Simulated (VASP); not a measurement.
Input of a VASP 6.6.1 run:

File INCAR:

```
ALGO = Normal
EDIFF = 1E-6
EDIFFG = -0.02
ENCUT = 600
IBRION = 2
ISIF = 3
ISMEAR = -1
LASPH = T
LCHARG = F
LREAL = F
LWAVE = F
NELM = 80
NSW = 60
PREC = Accurate
SIGMA = 0.05
```

The input KPOINTS:

```
k-points
0
Gamma
  3 3 7
```

Contents of POSCAR:

```
Be2Al5
1.0
    6.4105600000      0.0000000000      0.0000000000
    0.0000000000      6.4105600000      0.0000000000
    0.0000000000      0.0000000000      2.6880600000
Be Al
2 5
Direct
    0.5000000000      0.0000000000      0.0000000000
    0.0000000000      0.5000000000      0.0000000000
    0.7906600000      0.7906600000      0.5000000000
    0.2093400000      0.2093400000      0.5000000000
    0.2093400000      0.7906600000      0.5000000000
    0.7906600000      0.2093400000      0.5000000000
    0.5000000000      0.5000000000      0.5000000000
```

Potentials or basis: VASP PAW LDA potentials, release 64 (Be, Al).

Command:

```bash
$ cat potpaw_LDA.64/Be/POTCAR potpaw_LDA.64/Al/POTCAR > POTCAR
$ mpirun -np 1 vasp_std > vasp.out
```

Question: Predict the relaxed volume.

Answer: 15.17 Å³/atom.

Question: Predict the relaxed cell.

Answer: a = 6.275 Å, b = 6.275 Å, c = 2.696 Å, α = 90.00°, β = 90.00°, γ = 90.00°.

Final structure:
```yaml
crystal:
  lattice:
    - [6.27544, 0.00000, 0.00000]
    - [0.00000, 6.27544, 0.00000]
    - [0.00000, 0.00000, 2.69617]
  atoms:
    - { symbol: Be, position: [0.50000, 0.00000, 0.00000] }
    - { symbol: Be, position: [0.00000, 0.50000, 0.00000] }
    - { symbol: Al, position: [0.79162, 0.79162, 0.50000] }
    - { symbol: Al, position: [0.20838, 0.20838, 0.50000] }
    - { symbol: Al, position: [0.20838, 0.79162, 0.50000] }
    - { symbol: Al, position: [0.79162, 0.20838, 0.50000] }
    - { symbol: Al, position: [0.50000, 0.50000, 0.50000] }
```

Timing: the LDA cell relaxation behind this (7 atoms in its input) took 34 s (wall time) on one MPI rank of Intel Xeon 6975P-C (Granite Rapids). The host was shared with other jobs.

A second look at the settings:

The output of the VASP run above holds a warning:

```
Your highest band is occupied at some k-points! Unless you are
performing a calculation for an insulator or semiconductor, without
unoccupied bands, you have included TOO FEW BANDS!! Please increase
the parameter NBANDS in file INCAR to ensure that the highest band
is unoccupied at all k-points. It is always recommended to include
a few unoccupied bands to accelerate the convergence of
molecular-dynamics runs (even for insulators or semiconductors),
since the presence of unoccupied bands improves wavefunction
prediction and helps to suppress 'band-crossings'.
```

With 13 bands the highest one wasn't always empty. A run without an empty band can't tell whether further states should be occupied, and if they should, its results are off.

So the calculation was run again with this line in the INCAR, and nothing else changed:

```
NBANDS = 19
```

The warning no longer appears.

|  | first run | second run |
| --- | --- | --- |
| relaxed volume per atom (Å³) | 15.17 | 15.17 |
| relaxed length of the first cell vector (Å) | 6.275 | 6.275 |
| relaxed length of the third cell vector (Å) | 2.696 | 2.696 |

Here the values hardly move, which could only be known by checking.

Both runs used VASP 6.6.1, the later one in a build with local bug fixes. The second took 46 s on one core of an Intel Xeon 6975P-C, on a shared host.
